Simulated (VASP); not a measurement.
# A single sheet of CoCl2 in VASP, part 3 of 3

Wanted: how a single sheet of CoCl2 relaxes, and what it costs to take an electron out.

VASP 6.6.1; PBEsol, spin-polarised from a ferromagnetic start; plane waves and PAW (Cl, Co).

Still holding for the runs below: The magnetic state follows from one typed start and may not be the lowest.

So far. Step 2 (Surface relaxation): The run ended after 3 ionic steps, 0.015 eV below its first step, once the forces on the free atoms met EDIFFG = -0.03. Step 3 (Vacuum level and density of states): The vacuum level lies 6.08 eV above the Fermi level at the upper face; both faces agree, as the slab has next to no dipole.

### Step 5. Slab, other settings

This step: PBEsol, spin-polarised from a ferromagnetic start; plane waves and PAW (Cl, Co) (VASP 6.6.1).

The run is repeated with some settings moved, to see what they change.

INCAR reads:

```
SYSTEM = CoCl2
PREC = Normal
ENCUT = 300
EDIFF = 1E-06
NELM = 120
ISMEAR = 0
SIGMA = 0.05
LREAL = .FALSE.
ALGO = Fast
GGA = PS
NBANDS = 19
ISPIN = 2
MAGMOM = 0.6 0.6 2
LMAXMIX = 4
LORBIT = 11
LWAVE = .FALSE.
LCHARG = .FALSE.
KPAR = 2
IDIPOL = 3
LDIPOL = .TRUE.
DIPOL = 0.5 0.5 0.5
LVHAR = .TRUE.
LVACPOTAV = .TRUE.
```

POSCAR reads:

```
CoCl2
1.0
    3.5400119550      0.0000000000      0.0000000000
   -1.7700059770      3.0657402820      0.0000000000
    0.0000000000      0.0000000000     17.6487453723
Cl Co
2 1
Direct
    0.3333333330      0.6666666670      0.5725170720
    0.6666666670      0.3333333330      0.4274829280
    0.0000000000      0.0000000000      0.5000000000
```

KPOINTS reads:

```
Automatic mesh
0
Gamma
6 6 1
0 0 0
```

PAW data sets: Cl and Co (PBE family, release 64).

Started as:

```sh
mpirun -np 2 vasp_std
```

Log:

```text
[banner, memory and clock lines left out]
running    2 mpi-ranks, on    1 nodes
 distrk:  each k-point on    1 cores,    2 groups
 distr:  one band on    1 cores,    1 groups

 POSCAR found type information on POSCAR ClCo
 POSCAR found :  2 types and       3 ions
 [... a notice as in an earlier step ...]

 LDA part: xc-table for (Slater+PW92), standard interpolation
 POSCAR, INCAR and KPOINTS ok, starting setup
 FFT: planning ... GRIDC
 FFT: planning ... GRID_SOFT
 FFT: planning ... GRID
 WAVECAR not read
 entering main loop
       N       E                     dE             d eps       ncg     rms          rms(c)
DAV:   1     0.147885049603E+03    0.14789E+03   -0.63739E+03   540   0.600E+02
DAV:   2     0.746049767801E+01   -0.14042E+03   -0.13396E+03   662   0.194E+02
DAV:   3    -0.137075352105E+02   -0.21168E+02   -0.20775E+02   689   0.770E+01
DAV:   4    -0.142178946711E+02   -0.51036E+00   -0.50968E+00   684   0.154E+01
DAV:   5    -0.142297468036E+02   -0.11852E-01   -0.11850E-01   764   0.216E+00    0.148E+01
RMM:   6    -0.135777629665E+02    0.65198E+00   -0.15811E+01   585   0.350E+01    0.186E+01
RMM:   7    -0.128246809673E+02    0.75308E+00   -0.34530E+00   595   0.172E+01    0.702E+00
RMM:   8    -0.129015836649E+02   -0.76903E-01   -0.48238E-01   600   0.449E+00    0.362E+00
RMM:   9    -0.130899941113E+02   -0.18841E+00   -0.28321E-01   649   0.269E+00    0.192E+00
RMM:  10    -0.131900507161E+02   -0.10006E+00   -0.69454E-02   660   0.218E+00    0.118E+00
RMM:  11    -0.131999679713E+02   -0.99173E-02   -0.16411E-02   666   0.841E-01    0.101E+00
RMM:  12    -0.131924222583E+02    0.75457E-02   -0.64327E-03   652   0.601E-01    0.689E-01
RMM:  13    -0.131965083914E+02   -0.40861E-02   -0.59869E-03   668   0.585E-01    0.254E-01
RMM:  14    -0.132052840450E+02   -0.87757E-02   -0.24666E-03   671   0.388E-01    0.152E-01
RMM:  15    -0.132096114611E+02   -0.43274E-02   -0.52419E-04   675   0.161E-01    0.112E-01
RMM:  16    -0.132106574229E+02   -0.10460E-02   -0.11268E-04   682   0.867E-02    0.591E-02
RMM:  17    -0.132119141073E+02   -0.12567E-02   -0.64324E-05   689   0.586E-02    0.285E-02
RMM:  18    -0.132129148460E+02   -0.10007E-02   -0.23240E-05   682   0.364E-02    0.131E-02
RMM:  19    -0.132133123972E+02   -0.39755E-03   -0.81153E-06   655   0.218E-02    0.878E-03
RMM:  20    -0.132134784810E+02   -0.16608E-03   -0.40482E-06   587   0.163E-02    0.451E-03
RMM:  21    -0.132137090115E+02   -0.23053E-03   -0.20745E-06   558   0.937E-03    0.396E-03
RMM:  22    -0.132138428086E+02   -0.13380E-03   -0.11125E-06   546   0.561E-03    0.194E-03
RMM:  23    -0.132139319825E+02   -0.89174E-04   -0.70127E-07   538   0.445E-03    0.140E-03
RMM:  24    -0.132139506876E+02   -0.18705E-04   -0.18732E-07   487   0.319E-03    0.980E-04
RMM:  25    -0.132139559590E+02   -0.52714E-05   -0.88589E-08   468   0.233E-03    0.617E-04
RMM:  26    -0.132139561160E+02   -0.15702E-06   -0.30472E-08   406   0.159E-03
 [... a notice as in an earlier step ...]

   1 F= -.13213956E+02 E0= -.13209906E+02  d E =-.809940E-02  mag=     3.0000
```

Run time: 20 s. Hardware: 2 MPI ranks of Intel Xeon Platinum 8488C (Sapphire Rapids), shared host; peak memory 0.34 GiB.

From OUTCAR (step 5):

```text
The static configuration has the point symmetry D_3d.

 Found      7 irreducible k-points:

   k-points           NKPTS =      7   k-points in BZ     NKDIM =      7   number of bands    NBANDS=     19

   NELECT =      23.0000    total number of electrons

 E-fermi :  -3.0895

 spin component 1
 k-point     1 :       0.0000    0.0000    0.0000
  band No.  band energies     occupation
    ...
      9      -5.4584      1.00000
     10      -5.3170      1.00000
     11      -5.3170      1.00000
     12      -3.4541      1.00000
     13      -3.4541      1.00000
     14       1.1037      0.00000
     15       2.2040      0.00000
     16       2.8189      0.00000
     17       2.8433      0.00000
     18       3.9192      0.00000
    ...

 k-point     2 :       0.1667    0.0000    0.0000
  band No.  band energies     occupation
    ...
      9      -5.3674      1.00000
     10      -5.0080      1.00000
     11      -4.9404      1.00000
     12      -4.0024      1.00000
     13      -3.5908      1.00000
     14       1.9821      0.00000
     15       2.8945      0.00000
     16       3.2086      0.00000
     17       3.4306      0.00000
     18       4.0634      0.00000
    ...

 k-point     3 :       0.3333    0.0000    0.0000
  band No.  band energies     occupation
    ...
      9      -5.6952      1.00000
     10      -5.0526      1.00000
     11      -5.0236      1.00000
     12      -3.9966      1.00000
     13      -3.6257      1.00000
     14       2.1852      0.00000
     15       3.2325      0.00000
     16       4.1886      0.00000
     17       4.4725      0.00000
     18       5.1920      0.00000
    ...

 k-point     4 :       0.5000    0.0000    0.0000
  band No.  band energies     occupation
    ...
      9      -5.9175      1.00000
     10      -5.2000      1.00000
     11      -5.1405      1.00000
     12      -3.7740      1.00000
     13      -3.5739      1.00000
     14       1.7877      0.00000
     15       3.1993      0.00000
     16       4.8982      0.00000
     17       5.2695      0.00000
     18       6.3883      0.00000
    ...

  Total       -1.4569706     -1.4569706     -0.1910107     -0.0000000      0.0000000     -0.0000000
  in kB      -12.1872987    -12.1872987     -1.5977703     -0.0000000      0.0000000     -0.0000000
  external PRESSURE =      -8.6574559 kB  Pullay stress =       0.0000000 kB

 POSITION                                       TOTAL-FORCE (eV/Angst)
 -----------------------------------------------------------------------------------
     -0.00000      2.04383     10.10421        -0.000000      0.000000      0.000904
      1.77001      1.02191      7.54454         0.000000     -0.000000     -0.000904
      0.00000      0.00000      8.82437        -0.000000      0.000000      0.000000
 -----------------------------------------------------------------------------------
    total drift:                                0.000000     -0.000000     -0.000000

  FREE ENERGIE OF THE ION-ELECTRON SYSTEM (eV)
  ---------------------------------------------------
  free  energy   TOTEN  =       -13.2139561160 eV

  energy  without entropy=      -13.2058567178  energy(sigma->0) =      -13.20990642

 total charge
# of ion       s       p       d       tot
------------------------------------------
    1        1.591   3.484   0.000   5.075
    2        1.591   3.484   0.000   5.075
    3        0.307   0.344   7.114   7.765
--------------------------------------------------
tot          3.490   7.311   7.114  17.915

 magnetization (x)
# of ion       s       p       d       tot
------------------------------------------
    1        0.010   0.182   0.000   0.192
    2        0.010   0.182   0.000   0.192
    3        0.009   0.009   2.458   2.476
--------------------------------------------------
tot          0.030   0.373   2.458   2.860

[... 8 parts as in an earlier step ...]

[... 10 further parts left out ...]
```

Settings moved on purpose: a k-mesh of 6×6×1 in place of 9×9×1. The run ended without an error; the comparison shows what it cost.

Against the run that it repeats, NBANDS also differs.

The two runs compared:

```csv
quantity,this run,the run it repeats,difference
energy at zero smearing (eV),-13.210,-13.211,8.9e-4
free energy (TOTEN) (eV),-13.214,-13.215,7.0e-4
Fermi energy (eV),-3.0895,-3.0943,0.00480
electronic cycles,26,25,1
```

The total energy moves by 0.3 meV an atom.

### Step 6. Summary of results

```json
{
 "work function of the slab": "6.08 eV"
}
```

In words: The work function is 6.08 eV at both faces. The atom that ends on top (Cl) moved inwards by 0.04 Å, counted from the mean of all atoms. The largest moment is 2.48 μB. The cell in the plane was kept as given and was not relaxed here.

### A fault in the set-up: LASPH was left off

The run discussed here is from an earlier part, so its input isn't shown above.

The input of the density-of-states run of CoCl2 at PBEsol doesn't set LASPH, which is off by default. Inside the PAW spheres, exchange and correlation then miss part of what the density's non-spherical shape contributes. That usually matters most for d and f shells, such as those of Co, and VASP doesn't warn of it.

The log of the same run has this warning:

```text
 -----------------------------------------------------------------------------
|                                                                             |
|           W    W    AA    RRRRR   N    N  II  N    N   GGGG   !!!           |
|           W    W   A  A   R    R  NN   N  II  NN   N  G    G  !!!           |
|           W    W  A    A  R    R  N N  N  II  N N  N  G       !!!           |
|           W WW W  AAAAAA  RRRRR   N  N N  II  N  N N  G  GGG   !            |
|           WW  WW  A    A  R   R   N   NN  II  N   NN  G    G                |
|           W    W  A    A  R    R  N    N  II  N    N   GGGG   !!!           |
|                                                                             |
|     Did not find any points to average over, which means that no vacuum     |
|     field-free region was found. Please increase the size of  your cell     |
|     in the dimension of the dipole correction to obtain accurate            |
|     workfunction values.                                                    |
|                                                                             |
 -----------------------------------------------------------------------------
```

Levels are measured from the potential in the vacuum, so it has to be flat there. Widening the vacuum shows whether it was wide enough.

The rerun turns LASPH on and has 16 Å more vacuum, with the slab unchanged. Its thresholds are tighter too, and the first input is also run with tightened thresholds, to tell their effect from the setting's. Gentler mixing helps it to converge. Changes to INCAR:

```diff
-EDIFF = 1E-06
+EDIFF = 1E-08
-NELM = 120
+NELM = 500
-ALGO = Fast
+ALGO = Normal
+AMIN = 0.01
+AMIX = 0.1
+BMIX = 1
+AMIX_MAG = 0.4
+BMIX_MAG = 1
+LASPH = .TRUE.
```

The runs of the test:

| run | LASPH | cell height (Å) | largest atomic moment (μB) | work function, upper face (eV) | wall time |
| --- | --- | --- | --- | --- | --- |
| first run | off | 17.6 | 2.476 | 6.077 | 76 s |
| tighter thresholds and a steadier solver | off | 17.6 | 2.476 | 6.077 | 1.8 min |
| test | on | 25.6 | 2.485 | 6.123 | 2.2 min |
| rerun | on | 33.6 | 2.485 | 6.121 | 3.1 min |

The last step of the series changes these results by at most 0.001 μB and 0.002 eV, which is about how well the rerun is converged in these settings. The rerun's log still has the warning on the vacuum. The first run was on 2 MPI ranks of Intel Xeon Platinum 8488C (Sapphire Rapids), shared host. The new runs used another build of VASP 6.6.1, on 2 MPI ranks of AMD EPYC (Zen 4) in a virtual machine, shared host.

The work function at the upper face goes from 6.077 to 6.121 eV (+0.7 %). These values supersede the first ones. Other numbers and conclusions above still rest on the first settings, and may be off too.

[Lines on the potential files, build, host, timing and source positions are cut from VASP's logs without a mark.]

[Logs are printed without paths, hosts, clocks, repeated set-up lines and the standing remarks that a program may print on its own settings, such as how far it seeks lower states.]

[Hosts, paths, dates, database ids (printed as entryN), source tags and the programs' standing remarks are cut or masked in the printed files.]

[In band tables of VASP the shares of atoms and orbitals are scaled to a sum of 1 inside the atoms' spheres.]

[Runs that stopped without an error message from VASP are left out.]
